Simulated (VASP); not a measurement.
**Ir: surface energy and work function by face**

Which face of Ir is cheapest, and which holds its electrons hardest?

Method: PBEsol; plane waves and PAW (Ir), in VASP 6.6.1.

## 1. Set-up

Symmetry: Fm-3m, No. 225, cubic system. The conventional cell has a = 3.840 Å, b = 3.840 Å, c = 3.840 Å, α = 90.00°, β = 90.00°, γ = 90.00°. Ir has 12 Ir at 2.72 Å nearest.

Coordinates:

```cif
data_structure
_symmetry_space_group_name_H-M 'P 1'
_symmetry_Int_Tables_number 1
_cell_length_a 2.7153
_cell_length_b 2.7153
_cell_length_c 2.7153
_cell_angle_alpha 60.000
_cell_angle_beta 60.000
_cell_angle_gamma 60.000
_cell_volume 14.16
loop_
_atom_site_label
_atom_site_type_symbol
_atom_site_fract_x
_atom_site_fract_y
_atom_site_fract_z
_atom_site_occupancy
Ir1 Ir 0.00000 0.00000 0.00000 1
```

## 2. The bulk reference, job relaxation, k-mesh 17×17×17

The bulk crystal is relaxed first, so that the slabs are cut at this functional's lattice.

INCAR reads:

```
SYSTEM = Ir
PREC = Accurate
ENCUT = 420
EDIFF = 1E-06
NELM = 120
ISMEAR = 1
SIGMA = 0.15
LREAL = .FALSE.
ALGO = Normal
GGA = PS
NBANDS = 10
LASPH = .TRUE.
LORBIT = 11
LWAVE = .FALSE.
LCHARG = .FALSE.
KPAR = 4
IBRION = 2
NSW = 30
ISIF = 3
EDIFFG = -0.01
POTIM = 0.4
```

POSCAR reads:

```
Ir
1.0
    0.0000000000      1.9200000000      1.9200000000
    1.9200000000      0.0000000000      1.9200000000
    1.9200000000      1.9200000000      0.0000000000
Ir
1
Direct
    0.0000000000      0.0000000000      0.0000000000
```

KPOINTS reads:

```
Automatic mesh
0
Gamma
17 17 17
0 0 0
```

PAW data sets: Ir (PBE family, release 64).

Launch:

```
mpirun -np 4 vasp_std
```

The program printed:

```text
[banner, memory and clock lines left out]
running    4 mpi-ranks, on    1 nodes
 distrk:  each k-point on    1 cores,    4 groups
 distr:  one band on    1 cores,    1 groups

 POSCAR found type information on POSCAR Ir
 POSCAR found :  1 types and       1 ions
|                                                                             |
|               ----> ADVICE to this user running VASP <----                  |
|                                                                             |
|     You enforced a specific xc type in the INCAR file but a different       |
|     [... a line on the potential file left out ...]
|     I HOPE YOU KNOW WHAT YOU ARE DOING!                                     |
|                                                                             |

 LDA part: xc-table for (Slater+PW92), standard interpolation
 POSCAR, INCAR and KPOINTS ok, starting setup
 FFT: planning ... GRIDC
 FFT: planning ... GRID_SOFT
 FFT: planning ... GRID
 WAVECAR not read
 entering main loop
       N       E                     dE             d eps       ncg     rms          rms(c)
DAV:   1     0.391854649939E+02    0.39185E+02   -0.38711E+03  3396   0.684E+02
DAV:   2    -0.972556245965E+01   -0.48911E+02   -0.46512E+02  3420   0.179E+02
DAV:   3    -0.104537049768E+02   -0.72814E+00   -0.72569E+00  3820   0.259E+01
DAV:   4    -0.104601659410E+02   -0.64610E-02   -0.64599E-02  3700   0.235E+00
DAV:   5    -0.104602953362E+02   -0.12940E-03   -0.12939E-03  3768   0.312E-01    0.157E+01
DAV:   6    -0.992363689237E+01    0.53666E+00   -0.95638E-01  3668   0.117E+01    0.614E+00
DAV:   7    -0.982770255296E+01    0.95934E-01   -0.28550E-01  3896   0.584E+00    0.147E+00
DAV:   8    -0.982573402556E+01    0.19685E-02   -0.20447E-03  3526   0.444E-01    0.124E+00
DAV:   9    -0.982054994397E+01    0.51841E-02   -0.26223E-03  3628   0.726E-01    0.428E-02
DAV:  10    -0.982053351887E+01    0.16425E-04   -0.19724E-05  4776   0.498E-02    0.209E-02
DAV:  11    -0.982053506091E+01   -0.15420E-05   -0.13180E-06  3254   0.756E-03    0.254E-03
DAV:  12    -0.982053507564E+01   -0.14730E-07   -0.28587E-08  1762   0.178E-03
   1 F= -.98205351E+01 E0= -.98205065E+01  d E =-.982054E+01
 curvature:   0.00 expect dE= 0.000E+00 dE for cont linesearch  0.000E+00
 trial: gam= 0.00000 g(F)=  0.238E-64 g(S)=  0.368E-02 ort = 0.000E+00 (trialstep = 0.100E+01)
 search vector abs. value=  0.368E-02
 bond charge predicted
       N       E                     dE             d eps       ncg     rms          rms(c)
DAV:   1    -0.983790032797E+01   -0.17365E-01   -0.70092E-01  3588   0.119E+01    0.151E+00
DAV:   2    -0.981899072836E+01    0.18910E-01   -0.40623E-02  3624   0.247E+00    0.471E-01
DAV:   3    -0.981683843706E+01    0.21523E-02   -0.83084E-03  3916   0.998E-01    0.126E-01
DAV:   4    -0.981685460033E+01   -0.16163E-04   -0.17719E-04  3966   0.126E-01    0.226E-02
DAV:   5    -0.981686186840E+01   -0.72681E-05   -0.82168E-06  4486   0.152E-02    0.462E-03
DAV:   6    -0.981686322293E+01   -0.13545E-05   -0.59320E-07  2334   0.537E-03    0.215E-04
DAV:   7    -0.981686321413E+01    0.87996E-08   -0.22852E-08  1692   0.139E-03
   2 F= -.98168632E+01 E0= -.98168242E+01  d E =0.367186E-02
 trial-energy change:    0.003672  1 .order    0.003762   -0.003682    0.011205
 step:   0.2542(harm=  0.2473)  dis= 0.00000  next Energy=    -9.821004 (dE=-0.469E-03)
 bond charge predicted
       N       E                     dE             d eps       ncg     rms          rms(c)
DAV:   1    -0.983275014537E+01   -0.15887E-01   -0.38930E-01  3574   0.884E+00    0.103E+00
DAV:   2    -0.982215017596E+01    0.10600E-01   -0.24177E-02  3620   0.189E+00    0.384E-01
DAV:   3    -0.982100671919E+01    0.11435E-02   -0.44448E-03  3966   0.720E-01    0.118E-01
DAV:   4    -0.982100735703E+01   -0.63784E-06   -0.11236E-04  3846   0.987E-02    0.139E-02
DAV:   5    -0.982100940051E+01   -0.20435E-05   -0.34160E-06  4350   0.109E-02    0.376E-03
DAV:   6    -0.982100956349E+01   -0.16297E-06   -0.41172E-08  1736   0.186E-03
   3 F= -.98210096E+01 E0= -.98209781E+01  d E =-.474488E-03
 curvature:  -0.12 expect dE=-0.493E-09 dE for cont linesearch -0.493E-09
 trial: gam=-0.00104 g(F)=  0.191E-64 g(S)=  0.399E-08 ort = 0.383E-05 (trialstep = 0.851E+00)
 search vector abs. value=  0.100E-09
 reached required accuracy - stopping structural energy minimisation
```

It took 6 s on 4 MPI ranks of Intel Xeon 6975P-C (Granite Rapids), shared host; peak memory 0.53 GiB; 22 s of CPU time.

Lines that name or quote the potential files are left out of all logs, and their timing lines are given in words.

From OUTCAR (step 2):

```text
ion  position               nearest neighbor table
   1  0.000  0.000  0.000-

  LATTYP: Found a face centered cubic cell.
 ALAT       =     3.8400000000

 Subroutine GETGRP returns: Found 48 space group operations
 (whereof 48 operations were pure point group operations)

The static configuration has the point symmetry O_h .

 Found    165 irreducible k-points:

   k-points           NKPTS =    165   k-points in BZ     NKDIM =    165   number of bands    NBANDS=     10

   dimension x,y,z NGX =    18 NGY =   18 NGZ =   18
   dimension x,y,z NGXF=    36 NGYF=   36 NGZF=   36

   ENCUT  =  420.0 eV  30.87 Ry    5.56 a.u.   4.54  4.54  4.54*2*pi/ulx,y,z

   NELECT =       9.0000    total number of electrons

 k-points in reciprocal lattice and weights: Automatic mesh
   0.00000000  0.00000000  0.00000000       0.000
   0.05882353  0.00000000  0.00000000       0.002
   0.11764706  0.00000000  0.00000000       0.002
   0.17647059  0.00000000  0.00000000       0.002
   0.23529412  0.00000000  0.00000000       0.002
   0.29411765  0.00000000  0.00000000       0.002
   0.35294118  0.00000000  0.00000000       0.002
   0.41176471  0.00000000  0.00000000       0.002
   0.47058824  0.00000000  0.00000000       0.002
[...]
-0.29411765  0.47058824  0.17647059       0.005
  -0.29411765  0.47058824  0.23529412       0.005

 average (electrostatic) potential at core
       1 -48.5368

 E-fermi :  10.2081

 k-point     1 :       0.0000    0.0000    0.0000
  band No.  band energies     occupation
    ...
      2       6.3933      2.00000
      3       6.3933      2.00000
      4       6.3933      2.00000
      5       9.1269      2.00000
      6       9.1269      2.00000
      7      24.6388      0.00000
      8      30.2378      0.00000
      9      30.2378      0.00000
     10      30.2378      0.00000

 k-point     2 :       0.0588    0.0000    0.0000
  band No.  band energies     occupation
    ...
      2       6.3097      2.00000
      3       6.4610      2.00000
      4       6.4610      2.00000
      5       9.0827      2.00000
      6       9.0827      2.00000
      7      24.9082      0.00000
      8      29.4087      0.00000
      9      30.4936      0.00000
     10      30.4936      0.00000

 k-point     3 :       0.1176    0.0000    0.0000
  band No.  band energies     occupation
    ...
      2       6.0994      2.00000
      3       6.6350      2.00000
      4       6.6350      2.00000
      5       8.9908      2.00000
      6       8.9908      2.00000
      7      25.6382      0.00000
      8      27.8389      0.00000
      9      31.2342      0.00000
     10      31.2342      0.00000

  Total       -0.0001856     -0.0001856     -0.0001856      0.0000000      0.0000000      0.0000000
  in kB       -0.0211208     -0.0211208     -0.0211208      0.0000000      0.0000000      0.0000000
  external PRESSURE =      -0.0211208 kB  Pullay stress =       0.0000000 kB

  energy-cutoff  :      420.00
  volume of cell :       14.08
      direct lattice vectors                 reciprocal lattice vectors
    -0.000000000  1.916641492  1.916641492    -0.260872992  0.260872992  0.260872992
     1.916641492  0.000000000  1.916641492     0.260872992 -0.260872992  0.260872992
     1.916641492  1.916641492  0.000000000     0.260872992  0.260872992 -0.260872992

 POSITION                                       TOTAL-FORCE (eV/Angst)
 -----------------------------------------------------------------------------------
      0.00000      0.00000      0.00000         0.000000      0.000000      0.000000
 -----------------------------------------------------------------------------------
    total drift:                                0.000000     -0.000000     -0.000000

  FREE ENERGIE OF THE ION-ELECTRON SYSTEM (eV)
  ---------------------------------------------------
  free  energy   TOTEN  =        -9.8210095635 eV

  energy  without entropy=       -9.8209152251  energy(sigma->0) =       -9.82097812

 reached required accuracy - stopping structural energy minimisation

 total charge
# of ion       s       p       d       tot
------------------------------------------
    1        0.675   0.749   6.975   8.399

[... 3 further parts left out ...]
```

CONTCAR:

```
Ir
   1.00000000000000
    -0.0000000000000000    1.9166414917120649    1.9166414917120649
     1.9166414917120649    0.0000000000000000    1.9166414917120649
     1.9166414917120649    1.9166414917120649    0.0000000000000000
  Ir
     1
Direct
     0.0000000000000000    0.0000000000000000    0.0000000000000000
```

This run has no spin polarisation. Its electron count is odd, so without a moment it is a metal by construction. The PAW data sets were made with PBE, which is usual practice but a small mismatch for other functionals. The run keeps the 48 symmetry operations of its start, so it cannot find a distortion of lower symmetry.

Relaxation path:

```tsv
step	energy less that of the first step (eV)	largest force (eV/Å)	pressure (GPa)	volume (Å³)
1	0.0000	0.0000	-2.02	14.16
2	0.0037	0.0000	6.27	13.87
3	-0.0005	0.0000	0.00	14.08
```

```tsv
conventional cell, symmetrised	before	after	change
a (Å)	3.840	3.833	-0.2 %
b (Å)	3.840	3.833	-0.2 %
c (Å)	3.840	3.833	-0.2 %
volume (Å³/atom)	14.16	14.08	-0.5 %
```

The relaxed structure:

```xyz
1
Lattice="0.0000 1.9166 1.9166 1.9166 0.0000 1.9166 1.9166 1.9166 0.0000" Properties=species:S:1:pos:R:3 pbc="T T T"
Ir    0.0000    0.0000    0.0000
```

This step gave:

| Property | Result |
| --- | --- |
| electronic cycles | 25 |
| electrons | 9 |
| free energy (TOTEN) | -9.821 eV |
| Fermi energy | 10.21 eV |
| labelled metallic, from the levels on this mesh | yes |

The run ended after 3 ionic steps, 0.000 eV below its first step, once forces and stress met EDIFFG = -0.01.

Energy at zero smearing: -9.82098 eV.

## 3. The bulk reference, job self-consistent run, k-mesh 21×21×21

INCAR reads:

```
SYSTEM = Ir
PREC = Normal
ENCUT = 320
EDIFF = 1E-06
NELM = 120
ISMEAR = 1
SIGMA = 0.15
LREAL = .FALSE.
ALGO = Fast
GGA = PS
NBANDS = 10
LASPH = .TRUE.
LORBIT = 11
LWAVE = .FALSE.
LCHARG = .FALSE.
KPAR = 4
```

POSCAR reads:

```
Ir
1.0
    0.0000000000      1.9166414917      1.9166414917
    1.9166414917      0.0000000000      1.9166414917
    1.9166414917      1.9166414917      0.0000000000
Ir
1
Direct
    0.0000000000      0.0000000000      0.0000000000
```

KPOINTS reads:

```
Automatic mesh
0
Gamma
21 21 21
0 0 0
```

Launch:

```
mpirun -np 4 vasp_std
```

The program printed:

```text
[banner, memory and clock lines left out]
running    4 mpi-ranks, on    1 nodes
 distrk:  each k-point on    1 cores,    4 groups
 distr:  one band on    1 cores,    1 groups

 POSCAR found type information on POSCAR Ir
 POSCAR found :  1 types and       1 ions
 [... a notice as in an earlier step ...]

 LDA part: xc-table for (Slater+PW92), standard interpolation
 POSCAR, INCAR and KPOINTS ok, starting setup
 FFT: planning ... GRIDC
 FFT: planning ... GRID_SOFT
 FFT: planning ... GRID
 WAVECAR not read
 entering main loop
       N       E                     dE             d eps       ncg     rms          rms(c)
DAV:   1     0.257573759536E+02    0.25757E+02   -0.32658E+03  6552   0.534E+02
DAV:   2    -0.993690531043E+01   -0.35694E+02   -0.33152E+02  5970   0.152E+02
DAV:   3    -0.104449252046E+02   -0.50802E+00   -0.50679E+00  6648   0.210E+01
DAV:   4    -0.104494580442E+02   -0.45328E-02   -0.45322E-02  6472   0.191E+00
DAV:   5    -0.104495475890E+02   -0.89545E-04   -0.89544E-04  6624   0.252E-01    0.159E+01
RMM:   6    -0.991938544756E+01    0.53016E+00   -0.43837E-01  5915   0.797E+00    0.613E+00
RMM:   7    -0.982524470319E+01    0.94141E-01   -0.18190E-01  6097   0.379E+00    0.155E+00
RMM:   8    -0.982496290186E+01    0.28180E-03   -0.18870E-02  7010   0.152E+00    0.137E+00
RMM:   9    -0.982273453477E+01    0.22284E-02   -0.42878E-03  7236   0.548E-01    0.639E-01
RMM:  10    -0.982006687690E+01    0.26677E-02   -0.37316E-03  6052   0.864E-01    0.316E-01
RMM:  11    -0.982014471190E+01   -0.77835E-04   -0.24945E-04  6556   0.125E-01    0.242E-01
RMM:  12    -0.982017030156E+01   -0.25590E-04   -0.50026E-05  7187   0.525E-02    0.269E-01
RMM:  13    -0.982010963086E+01    0.60671E-04   -0.51353E-05  6177   0.811E-02    0.142E-01
RMM:  14    -0.982008410844E+01    0.25522E-04   -0.62793E-05  6939   0.822E-02    0.232E-02
RMM:  15    -0.982008450965E+01   -0.40121E-06   -0.14474E-05  6804   0.285E-02    0.128E-02
RMM:  16    -0.982008495715E+01   -0.44749E-06   -0.19548E-06  4649   0.117E-02
   1 F= -.98200850E+01 E0= -.98199943E+01  d E =-.272108E-03
```

Elapsed: 2.8 s, on 4 MPI ranks; peak memory 0.44 GiB.

Parts of OUTCAR (step 3):

```text
  LATTYP: Found a face centered cubic cell.
 ALAT       =     3.8332829834

The static configuration has the point symmetry O_h .

 Found    286 irreducible k-points:

   k-points           NKPTS =    286   k-points in BZ     NKDIM =    286   number of bands    NBANDS=     10

   dimension x,y,z NGX =    12 NGY =   12 NGZ =   12
   dimension x,y,z NGXF=    24 NGYF=   24 NGZF=   24

   ENCUT  =  320.0 eV  23.52 Ry    4.85 a.u.   3.95  3.95  3.95*2*pi/ulx,y,z

   NELECT =       9.0000    total number of electrons

 E-fermi :  10.3546

 k-point     1 :       0.0000    0.0000    0.0000
  band No.  band energies     occupation
    ...
      2       6.3999      2.00000
      3       6.3999      2.00000
      4       6.3999      2.00000
      5       9.1360      2.00000
      6       9.1360      2.00000
      7      24.6354      0.00000
      8      30.2366      0.00000
      9      30.2366      0.00000
     10      30.2366      0.00000

 k-point     2 :       0.0476    0.0000    0.0000
  band No.  band energies     occupation
    ...
      2       6.3441      2.00000
      3       6.4447      2.00000
      4       6.4447      2.00000
      5       9.1061      2.00000
      6       9.1061      2.00000
      7      24.8134      0.00000
      8      29.6611      0.00000
      9      30.4048      0.00000
     10      30.4048      0.00000

  Total       -0.0619110     -0.0619110     -0.0619110      0.0000000      0.0000000      0.0000000
  in kB       -7.0441078     -7.0441078     -7.0441078      0.0000000      0.0000000      0.0000000
  external PRESSURE =      -7.0441078 kB  Pullay stress =       0.0000000 kB

  energy-cutoff  :      320.00
  volume of cell :       14.08
      direct lattice vectors                 reciprocal lattice vectors
     0.000000000  1.916641492  1.916641492    -0.260872992  0.260872992  0.260872992
     1.916641492  0.000000000  1.916641492     0.260872992 -0.260872992  0.260872992
     1.916641492  1.916641492  0.000000000     0.260872992  0.260872992 -0.260872992

 POSITION                                       TOTAL-FORCE (eV/Angst)
 -----------------------------------------------------------------------------------
      0.00000      0.00000      0.00000        -0.000000     -0.000000     -0.000000
 -----------------------------------------------------------------------------------
    total drift:                                0.000000     -0.000000     -0.000000

  FREE ENERGIE OF THE ION-ELECTRON SYSTEM (eV)
  ---------------------------------------------------
  free  energy   TOTEN  =        -9.8200849571 eV

  energy  without entropy=       -9.8198128489  energy(sigma->0) =       -9.81999425

 total charge
# of ion       s       p       d       tot
------------------------------------------
    1        0.674   0.746   6.978   8.398

[... 2 parts as in an earlier step ...]

[... 6 further parts left out ...]
```

This step gave:

```yaml
electronic_cycles: 16
free_energy_toten: -9.820 eV
energy_at_zero_smearing: -9.820 eV
fermi_energy: 10.35 eV
```

Energy at zero smearing: -9.81999 eV.

The run ends at a pressure of -0.70 GPa.

(Part 1 of 5 ends here.)

[Lines on the potential files, build, host, timing and source positions are cut from VASP's logs without a mark.]

[Logs are printed without paths, hosts, clocks, repeated set-up lines and the standing remarks that a program may print on its own settings, such as how far it seeks lower states.]

[Hosts, paths, dates, database ids (printed as entryN), source tags and the programs' standing remarks are cut or masked in the printed files.]

[Runs that stopped without an error message from VASP are left out.]

[In band tables of VASP the shares of atoms and orbitals are scaled to a sum of 1 inside the atoms' spheres.]
